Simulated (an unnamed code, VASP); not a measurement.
## Two plane-wave programs on P5C

The input INCAR:

```
  PREC = Accurate
  ENCUT = 600
  EDIFF = 1E-6
  ISMEAR = 0
  SIGMA = 0.1
  LREAL = F
  LASPH = T
  NELM = 60
  ALGO = Normal
  ISIF = 3
  LWAVE = F
  LCHARG = F
  GGA = PE
  IBRION = 2
  NSW = 100
  EDIFFG = -0.01
```

The input KPOINTS:

```
regular mesh
0
Gamma
  12 12 8
```

POSCAR

```
P5C
1.0
    4.5426161292      0.0000000000      0.0000000000
   -2.2713080646      3.9340209675      0.0000000000
    0.0000000000      0.0000000000      4.6746717580
P C
5 1
Direct
    0.0000000000      0.7165553915      0.0000000000
    0.7165553915      0.0000000000      0.0000000000
    0.2834446085      0.2834446085      0.0000000000
    0.6666666667      0.3333333333      0.5000000000
    0.3333333333      0.6666666667      0.5000000000
    0.0000000000      0.0000000000      0.5000000000
```

Input for the unnamed code:

```yaml
crystal:
  lattice:
    - [4.5426161292, 0.0, 0.0]
    - [-2.2713080646, 3.9340209675, 0.0]
    - [0.0, 0.0, 4.674671758]
  atoms:
    - { symbol: P, position: [0.0, 0.7165553915, 0.0] }
    - { symbol: P, position: [0.7165553915, 0.0, 0.0] }
    - { symbol: P, position: [0.2834446085, 0.2834446085, 0.0] }
    - { symbol: P, position: [0.6666666667, 0.3333333333, 0.5] }
    - { symbol: P, position: [0.3333333333, 0.6666666667, 0.5] }
    - { symbol: C, position: [0.0, 0.0, 0.5] }
basis:
  ecutwfc: 420
kpoints:
  mp_grid: { grid: [12, 12, 8] }
hamiltonian:
  xc: pbe
scf:
  occupations: { method: gaussian, width: 0.1 }
output:
  forces: true
  stress: true
  eigenvalues: true
  write_density: true
  write_potential: true
  elf: true
  volumetric_format: npy
relax:
  adjacent_minimum: "off"
  f_tol: 0.01
  max_steps: 80
  cell: { stress_tol: 0.05 }
```

Alike in both runs: task relaxation of cell and atoms; functional PBE; k mesh 12 × 12 × 8; occupations gaussian, width 0.1 eV; no spin polarisation.

```csv
,VASP,unnamed code
version,VASP 6.6.1,unnamed code
potentials or method,"VASP PAW PBE potentials, release 64 (P, C)","scalar-relativistic, plane waves, PAW"
plane-wave cutoff (eV),600,420
valence electrons in the cell,29,29
```

|  | VASP | unnamed code | unnamed code less VASP |
| --- | --- | --- | --- |
| gap on the k mesh at the Fermi level, each at its own relaxed structure (eV) | none | none | - |
| relaxed volume (Å³/atom) | 12.98 | 13.02 | +0.034 |
| relaxed length of the cell vector where the two differ most in proportion (Å) | 5.453 | 5.459 | +0.0058 |

A gap of «none» marks a metal or a gap that the smearing closes.

Noted on VASP's run: the highest band isn't always empty, so the run may have too few bands.

Run times:

- unnamed code: 5.9 min of wall time on 1 thread of an Arm Neoverse V1, started by `dft run input.yaml --threads 1 --pin off --max-ram 2560MiB --backend cpu --events-out ev --progress --plain --runs-dir out`.

Each run was timed once on a host shared with other jobs, which can slow it. The unnamed code's time covers its whole relaxation, of 17 steps. The unnamed code was a development build.

A second look at the settings:

The output of the VASP run above holds a warning:

```
Your highest band is occupied at some k-points! Unless you are
performing a calculation for an insulator or semiconductor, without
unoccupied bands, you have included TOO FEW BANDS!! Please increase
the parameter NBANDS in file INCAR to ensure that the highest band
is unoccupied at all k-points. It is always recommended to include
a few unoccupied bands to accelerate the convergence of
molecular-dynamics runs (even for insulators or semiconductors),
since the presence of unoccupied bands improves wavefunction
prediction and helps to suppress 'band-crossings'.
```

With 18 bands the highest one wasn't always empty. A run without an empty band can't tell whether further states should be occupied, and if they should, its results are off.

So the calculation was run again with this line in the INCAR, all else as before:

```
NBANDS = 26
```

The warning no longer appears.

|  | first run | second run |
| --- | --- | --- |
| relaxed volume per atom (Å³) | 12.98 | 12.98 |
| relaxed length of the first cell vector (Å) | 5.453 | 5.453 |

Here the values hardly move, which could only be known by checking.

Both runs used VASP 6.6.1, the later one in a build with local bug fixes.
